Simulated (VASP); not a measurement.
# SnP4 (Im-3m) in VASP: further runs, part 2 of 3

VASP 6.6.1. The steps go on from the part before.

### Step 4. Relaxation of cell and atoms, PBE

INCAR reads:

```
PREC     = Accurate       # precision mode
ENCUT    = 600            # plane-wave cutoff, eV
EDIFF    = 1E-7           # SCF threshold, eV
ISMEAR   = 0              # smearing method
SIGMA    = 0.1            # smearing width, eV
LREAL    = False          # projectors in reciprocal space
LASPH    = True           # aspherical terms in the spheres
NELM     = 80             # most SCF steps
ALGO     = Normal         # electronic algorithm
ISIF     = 3              # what is computed and relaxed
LWAVE    = False          # write WAVECAR
LCHARG   = False          # write CHGCAR
GGA      = PE             # functional
IBRION   = 2              # ionic algorithm
NSW      = 90             # ionic steps
EDIFFG   = -0.04          # ionic threshold
```

KPOINTS reads:

```
Automatic mesh
0
Gamma
  4 4 4
```

POSCAR reads:

```
SnP4
1.0
   -2.9536838600      2.9536838600      2.9536838600
    2.9536838600     -2.9536838600      2.9536838600
    2.9536838600      2.9536838600     -2.9536838600
Sn P
1 4
Direct
    0.0000000000      0.0000000000      0.0000000000
    0.5000000000      0.5000000000      0.5000000000
    0.5000000000      0.0000000000      0.0000000000
    0.0000000000      0.0000000000      0.5000000000
    0.0000000000      0.5000000000      0.0000000000
```

Potentials or basis: VASP PAW PBE potentials, release 64 (Sn_d, P).

On the command line:

```console
$ cat potpaw_PBE.64/Sn_d/POTCAR potpaw_PBE.64/P/POTCAR > POTCAR
$ mpirun -np 1 vasp_std > vasp.out
```

OUTCAR:

```text
PREC = Accurate
   ENCUT = 600
   EDIFF = 1E-7
   ISMEAR = 0
   LREAL = False
   LASPH = True
   NELM = 80
   ISIF = 3
   GGA = PE
   IBRION = 2
   NSW = 90
   EDIFFG = -0.04

 ion  position               nearest neighbor table
   1  0.000  0.000  0.000-   2 2.56   3 2.56   4 2.56   5 2.56   4 2.56   5 2.56   3 2.56   2 2.56

   2  0.500  0.500  0.500-   1 2.56   1 2.56   4 2.95   5 2.95   3 2.95   5 2.95   4 2.95   3 2.95

   3  0.500  0.000  0.000-   1 2.56   1 2.56   4 2.95   5 2.95   2 2.95   2 2.95   4 2.95   5 2.95

   4  0.000  0.000  0.500-   1 2.56   1 2.56   3 2.95   5 2.95   2 2.95   5 2.95   3 2.95   2 2.95

   5  0.000  0.500  0.000-   1 2.56   1 2.56   3 2.95   4 2.95   2 2.95   4 2.95   2 2.95   3 2.95

  LATTYP: Found a body centered cubic cell.
 ALAT       =     5.9073677200

  Lattice vectors:

 A1 = (  -2.9536838600,   2.9536838600,   2.9536838600)
 A2 = (   2.9536838600,  -2.9536838600,   2.9536838600)
 A3 = (   2.9536838600,   2.9536838600,  -2.9536838600)

Analysis of symmetry for initial positions (statically):
=====================================================================
 Subroutine PRICEL returns:
 Original cell was already a primitive cell.

 Routine SETGRP: Setting up the symmetry group for a
 body centered cubic supercell.

 Subroutine GETGRP returns: Found 48 space group operations
 (whereof 48 operations were pure point group operations)
 out of a pool of 48 trial point group operations.

The static configuration has the point symmetry O_h .

Analysis of symmetry for dynamics (positions and initial velocities):
=====================================================================
 Subroutine PRICEL returns:
 Original cell was already a primitive cell.

 Routine SETGRP: Setting up the symmetry group for a
 body centered cubic supercell.

 Subroutine GETGRP returns: Found 48 space group operations
 (whereof 48 operations were pure point group operations)
 out of a pool of 48 trial point group operations.

The dynamic configuration has the point symmetry O_h .

 Subroutine INISYM returns: Found 48 space group operations
 (whereof 48 operations are pure point group operations),
 and found     1 'primitive' translations

----------------------------------------------------------------------------------------

                                     Primitive cell

  volume of cell :     103.0747

  direct lattice vectors                    reciprocal lattice vectors
    -2.953683860  2.953683860  2.953683860     0.000000000  0.169280134  0.169280134
     2.953683860 -2.953683860  2.953683860     0.169280134  0.000000000  0.169280134
     2.953683860  2.953683860 -2.953683860     0.169280134  0.169280134  0.000000000

  length of vectors
     5.115930515  5.115930515  5.115930515     0.239398262  0.239398262  0.239398262

  position of ions in fractional coordinates (direct lattice)
     0.000000000  0.000000000  0.000000000
     0.500000000  0.500000000  0.500000000
     0.500000000  0.000000000  0.000000000
     0.000000000  0.000000000  0.500000000
     0.000000000  0.500000000  0.000000000

  ion indices of the primitive-cell ions
   primitive index   ion index
                 1           1
                 2           2
                 3           3
                 4           4
                 5           5

----------------------------------------------------------------------------------------

 KPOINTS: Automatic mesh

Automatic generation of k-mesh.
 Grid dimensions read from file:
 generate k-points for:    4    4    4

 Generating k-lattice:

  Cartesian coordinates                     Fractional coordinates (reciprocal lattice)
     0.000000000  0.042320034  0.042320034     0.250000000  0.000000000  0.000000000
     0.042320034  0.000000000  0.042320034     0.000000000  0.250000000  0.000000000
     0.042320034  0.042320034  0.000000000     0.000000000  0.000000000  0.250000000

  Length of vectors
     0.059849565  0.059849565  0.059849565

  Shift w.r.t. Gamma in fractional coordinates (k-lattice)
     0.000000000  0.000000000  0.000000000

 Subroutine IBZKPT returns following result:
 ===========================================

 Found      8 irreducible k-points:

 Following reciprocal coordinates:
            Coordinates               Weight
  0.000000  0.000000  0.000000      1.000000
  0.250000  0.000000  0.000000     12.000000
  0.500000  0.000000  0.000000      6.000000
  0.250000  0.250000  0.000000     24.000000
  0.250000  0.250000  0.250000      2.000000
 -0.250000  0.250000  0.250000      6.000000
  0.500000  0.500000  0.250000     12.000000
  0.500000  0.500000  0.500000      1.000000
   k-points           NKPTS =      8   k-points in BZ     NKDIM =      8   number of bands    NBANDS=     21
   number of dos      NEDOS =    301   number of ions     NIONS =      5
   total plane-waves  NPLWV =  74088
   dimension x,y,z NGX =    42 NGY =   42 NGZ =   42
   dimension x,y,z NGXF=    84 NGYF=   84 NGZF=   84
   ions per type =               1   4
   NGX,Y,Z   is equivalent  to a cutoff of  13.65, 13.65, 13.65 a.u.
   NGXF,Y,Z  is equivalent  to a cutoff of  27.30, 27.30, 27.30 a.u.
 SYSTEM =  unknown system
   PREC   = accura    normal or accurate (medium, high low for compatibility)
   ISTART =      0    job   : 0-new  1-cont  2-samecut
   ICHARG =      2    charge: 1-file 2-atom 10-const
   ISPIN  =      1    spin polarized calculation?
   LNONCOLLINEAR =      F non collinear calculations
   LSORBIT =      F    spin-orbit coupling
   LASPH  =      T    aspherical Exc in radial PAW
   ENCUT  =  600.0 eV  44.10 Ry    6.64 a.u.  10.22 10.22 10.22*2*pi/ulx,y,z
   NELM   =     80;   NELMIN=  2; NELMDL= -5     # of ELM steps
   EDIFF  = 0.1E-06   stopping-criterion for ELM
   LREAL  =      F    real-space projection
   EDIFFG = -.4E-01   stopping-criterion for IOM
   NSW    =     90    number of steps for IOM
   IBRION =      2    ionic relax: 0-MD 1-quasi-New 2-CG
   NFREE  =      1    steps in history (QN), initial steepest desc. (CG)
   ISIF   =      3    stress and relaxation
   ISYM   =      2    0-nonsym 1-usesym 2-fastsym
   POTIM  = 0.5000    time-step for ionic-motion
   TEBEG  =    0.0;   TEEND  =   0.0 temperature during run
   PSTRESS=    0.0 pullay stress
   NELECT =      34.0000    total number of electrons
   NUPDOWN=      -1.0000    fix difference up-down
   EMIN   =  10.00;   EMAX   =-10.00  energy-range for DOS
   EFERMI =   0.00;   METHOD = LEGACY
   ISMEAR =     0;   SIGMA  =   0.10  broadening in eV -4-tet -1-fermi 0-gaus
   EFERMI_NEDOS =   21; number of points for ismear=-14 and -15
   IALGO  =     38    algorithm
   IMIX   =      4    mixing-type and parameters
     AMIX     =   0.40;   BMIX     =  1.00
     AMIX_MAG =   1.60;   BMIX_MAG =  1.00
  volume/ion in A,a.u.               =      20.61       139.12
  Fermi-wavevector in a.u.,A,eV,Ry     =   1.131142  2.137548 17.408413  1.279482
  Thomas-Fermi vector in A             =   2.267840
   LORBIT       =      0    0 simple, 1 ext, 2 COOP (PROOUT), +10 PAW based schemes
   GGA     = PE    functional components
   LHFCALC =     F    Hartree Fock is set to
   AEXX    =    0.0000 exact exchange contribution
   IVDW    =     0    specifies the selected vdW correction
   LEPSILON=     F    determine dielectric tensor
   LRPA    =     F    only Hartree local field effects (RPA)
 conjugate gradient relaxation of ions
 non-spin polarized calculation
 Gauss-broadening in eV      SIGMA  =   0.10
  energy-cutoff  :      600.00
  volume of cell :      103.07
 maximum number of plane-waves:      3468
 NGX is ok and might be reduce to    42

--------------------------------------- Ionic step        1  -------------------------------------------

 number of electron      33.9999991 magnetization

 Free energy of the ion-electron system (eV)
  ---------------------------------------------------
  ext. energy  EPLUGINS =         0.00000000
  ---------------------------------------------------
  free energy    TOTEN  =       -20.29058924 eV

  energy without entropy =      -20.26899438  energy(sigma->0) =      -20.27979181

 E-fermi :   6.6448     XC(G=0): -10.0177

 val. band max:        6.6254438509   @ k =   0.2500   0.0000   0.0000
 cond. band min:       6.6514274546   @ k =   0.5000   0.5000   0.2500
 fundamental gap:      0.0259836036
 Fermi energy:         6.6447629444

 k-point     1 :       0.0000    0.0000    0.0000
  band No.  band energies     occupation
      1     -15.4036      2.00000
      2     -15.4036      2.00000
      3     -15.4036      2.00000
      4     -15.2835      2.00000
      5     -15.2835      2.00000
      6      -7.5597      2.00000
[... 256 lines left out ...]
  energy  without entropy=      -20.3897664596  energy(sigma->0) =      -20.39926578

--------------------------------------- Ionic step        3  -------------------------------------------

 number of electron      34.0000011 magnetization

 Free energy of the ion-electron system (eV)
  ---------------------------------------------------
  ext. energy  EPLUGINS =         0.00000000
  ---------------------------------------------------
  free energy    TOTEN  =       -20.42466018 eV

  energy without entropy =      -20.40391347  energy(sigma->0) =      -20.41428683

 E-fermi :   5.7537     XC(G=0):  -9.6843

 val. band max:        5.7022134309   @ k =   0.5000   0.5000   0.2500
 cond. band min:       5.8085281348   @ k =   0.2500   0.0000   0.0000
 fundamental gap:      0.1063147040
 Fermi energy:         5.7537495453

 k-point     1 :       0.0000    0.0000    0.0000
  band No.  band energies     occupation
      1     -16.1304      2.00000
      2     -16.1304      2.00000
      3     -16.1304      2.00000
      4     -16.0386      2.00000
      5     -16.0386      2.00000
      6      -7.8074      2.00000
[... 213 lines left out ...]
  FREE ENERGIE OF THE ION-ELECTRON SYSTEM (eV)
  ---------------------------------------------------
  free  energy   TOTEN  =       -20.4246601792 eV

  energy  without entropy=      -20.4039134739  energy(sigma->0) =      -20.41428683

 reached required accuracy - stopping structural energy minimisation
```

Run time: 43 s. Hardware: 1 thread of AMD EPYC 9R45 (Zen 5), shared host; peak memory 0.23 GiB.

What came out:

```
Free energy                           : -20.4247 eV
Relaxed volume                        : 22.24 Å³/atom
Relaxed cell                          : a = 5.247 Å, b = 5.247 Å, c = 5.247 Å, α = 109.47°, β = 109.47°, γ = 109.47°
Space group after relaxing (to 0.1 Å) : Im-3m (No. 229)
Energy gained by relaxing             : 26.8 meV/atom
Ionic steps                           : 3
Pressure after relaxing               : 0.0 GPa
```

Step by step:
| step | energy change (eV) | largest force (eV/Å) | pressure (GPa) | volume (Å³) |
| --- | --- | --- | --- | --- |
| 1 | 0.0000 | 0.0000 | 5.63 | 103.07 |
| 2 | -0.1182 | 0.0000 | -1.63 | 114.27 |
| 3 | -0.1341 | 0.0000 | 0.02 | 111.19 |

Final structure:
```cif
data_structure
_symmetry_space_group_name_H-M 'P 1'
_symmetry_Int_Tables_number 1
_cell_length_a 5.2468
_cell_length_b 5.2468
_cell_length_c 5.2468
_cell_angle_alpha 109.471
_cell_angle_beta 109.471
_cell_angle_gamma 109.471
_cell_volume 111.19
loop_
_atom_site_label
_atom_site_type_symbol
_atom_site_fract_x
_atom_site_fract_y
_atom_site_fract_z
_atom_site_occupancy
Sn1 Sn 0.00000 0.00000 0.00000 1
P1 P 0.50000 0.50000 0.50000 1
P2 P 0.50000 0.00000 0.00000 1
P3 P 0.00000 0.00000 0.50000 1
P4 P 0.00000 0.50000 0.00000 1
```

Caveat: the k points lie up to 0.37 Å⁻¹ apart in the final cell; the highest band isn't always empty, so the run may have too few bands; spin-orbit coupling is left out, which moves the levels of the heavy elements.

[end of part 2 of 3]

Refining the calculation:

The output of one of the VASP runs behind these results (SnP4, PBE, 4×4×4 mesh) holds a warning:

```
Your highest band is occupied at some k-points! Unless you are
performing a calculation for an insulator or semiconductor, without
unoccupied bands, you have included TOO FEW BANDS!! Please increase
the parameter NBANDS in file INCAR to ensure that the highest band
is unoccupied at all k-points. It is always recommended to include
a few unoccupied bands to accelerate the convergence of
molecular-dynamics runs (even for insulators or semiconductors),
since the presence of unoccupied bands improves wavefunction
prediction and helps to suppress 'band-crossings'.
```

With 21 bands the highest one wasn't always empty. A run without an empty band can't tell whether further states should be occupied, and if they should, its results are off.

The run was repeated with this line in the INCAR, and nothing else changed:

```
NBANDS = 30
```

The warning no longer appears.

|  | first run | second run |
| --- | --- | --- |
| energy per atom, σ → 0 (eV) | -4.0829 | -4.0829 |
| relaxed volume per atom (Å³) | 22.24 | 22.24 |
| relaxed length of the first cell vector (Å) | 5.247 | 5.247 |

Here the values hardly move, which could only be known by checking.

Both runs used VASP 6.6.1, the later one in a build with local bug fixes. The second took 78 s on one core of an Intel Xeon Platinum 8375C, on a shared host.
